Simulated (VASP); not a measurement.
SnO: G0W0 quasiparticle levels with PBE

Crystal: SnO.

```xyz
2
Lattice="3.1034 0.0000 0.0000 0.0000 3.1034 0.0000 0.0000 0.0000 3.1034" Properties=species:S:1:pos:R:3 pbc="T T T"
Sn    0.0000    0.0000    0.0000
O     1.5517    1.5517    1.5517
```

```
Program                         : VASP 6.6.1
Task                            : G0W0 quasiparticle levels
Functional                      : PBE
Potentials or basis             : VASP PAW PBE potentials, release 64 (Sn_d_GW, O_GW)
Cutoff                          : 500 eV
k mesh                          : 4 × 4 × 4
Occupations                     : gaussian, width 0.01 eV
Spin                            : no spin polarisation
Dipole correction               : no
GW scheme                       : G0W0
GW iterations                   : 1
Cutoff of the response function : 80
Frequency points                : 48
Empty bands                     : 60
Further INCAR settings          : ALGO = EVGW0; EDIFF = 1e-08; NBANDS = 70
```

```yaml
Band_gap_on_the_k_mesh_mean-field_level: 0.48 eV, indirect (least direct gap 1.18 eV)
Quasiparticle_gap: 0.20 eV
Least_direct_quasiparticle_gap: 1.44 eV
```

Mean-field levels at points of the mesh, in eV from the valence-band top:
```
           k point  band 7  band 8  band 9  band 10  band 11  band 12  band 13  band 14
(0.00, 0.00, 0.00)   -6.97   -2.04   -2.04    -2.04     8.59     8.59     8.66     8.66
(0.50, 0.00, 0.00)   -8.44   -1.28   -1.28    -0.55     1.02     7.76     7.76    11.57
(0.50, 0.50, 0.00)   -5.04   -5.04   -4.24    -1.14     4.02     4.02     9.22    10.59
(0.50, 0.50, 0.50)   -2.85   -2.85   -2.85    -0.70     0.48     0.48     0.48    12.99
```

Wall time 85 s on 1 thread of AMD EPYC 9R45 96-Core Processor (Zen 5), on a shared host, peak memory 0.26 GiB.

Caveat: the k points lie up to 0.51 Å⁻¹ apart; screening cutoff and mesh are small and nothing is extrapolated, so the quasiparticle values aren't converged; spin-orbit coupling is left out, which moves the levels of the heavy elements. A k mesh can miss the band edges.

A second look at the settings:

There is a warning in the output of the VASP run above:

```
Automatic setting of frequency mesh for GW failed. Frequency mesh
properly not suitable for determining QP energies. Consider
increasing number of kpoints.
```

The frequency grid, with NOMEGA = 48 and OMEGAMAX left to VASP, is too coarse for a Kohn–Sham gap of 0.48 eV. The warning speaks of k-points, but it appears when OMEGAMAX/NOMEGA is more than about half the Kohn–Sham gap, and a denser frequency grid ends it on the same k mesh.

So the calculation was run again with these lines in the INCAR, all else as before:

```
NOMEGA = 144
OMEGAMAX = 30
```

The warning no longer appears. A third run, with NOMEGA = 240, tests whether that is enough.

|  | first run | second run | third run |
| --- | --- | --- | --- |
| quasiparticle gap (eV) | 0.20 | 0.22 | 0.21 |
| least direct quasiparticle gap (eV) | 1.44 | 1.39 | 1.37 |

Here the coarse grid did little harm: the three values of the gap lie within 0.02 eV, and those of the direct gap within 0.07 eV. That could only be known by checking. The k mesh, the bands and the response cutoff are unchanged, so this says nothing about their convergence.

All runs used VASP 6.6.1, the later ones in a build with local bug fixes that don't change this comparison. The second took 66 s on one core of an Intel Xeon 6975P-C, on a shared host.

The run was started with:

```sh
cat potpaw_PBE.64/Sn_d_GW/POTCAR potpaw_PBE.64/O_GW/POTCAR > POTCAR
cp INCAR.step1 INCAR
mpirun -np 1 vasp_std > vasp.out
cp INCAR.step2 INCAR
mpirun -np 1 vasp_std > vasp.out
cp INCAR.step3 INCAR
mpirun -np 1 vasp_std > vasp.out
```
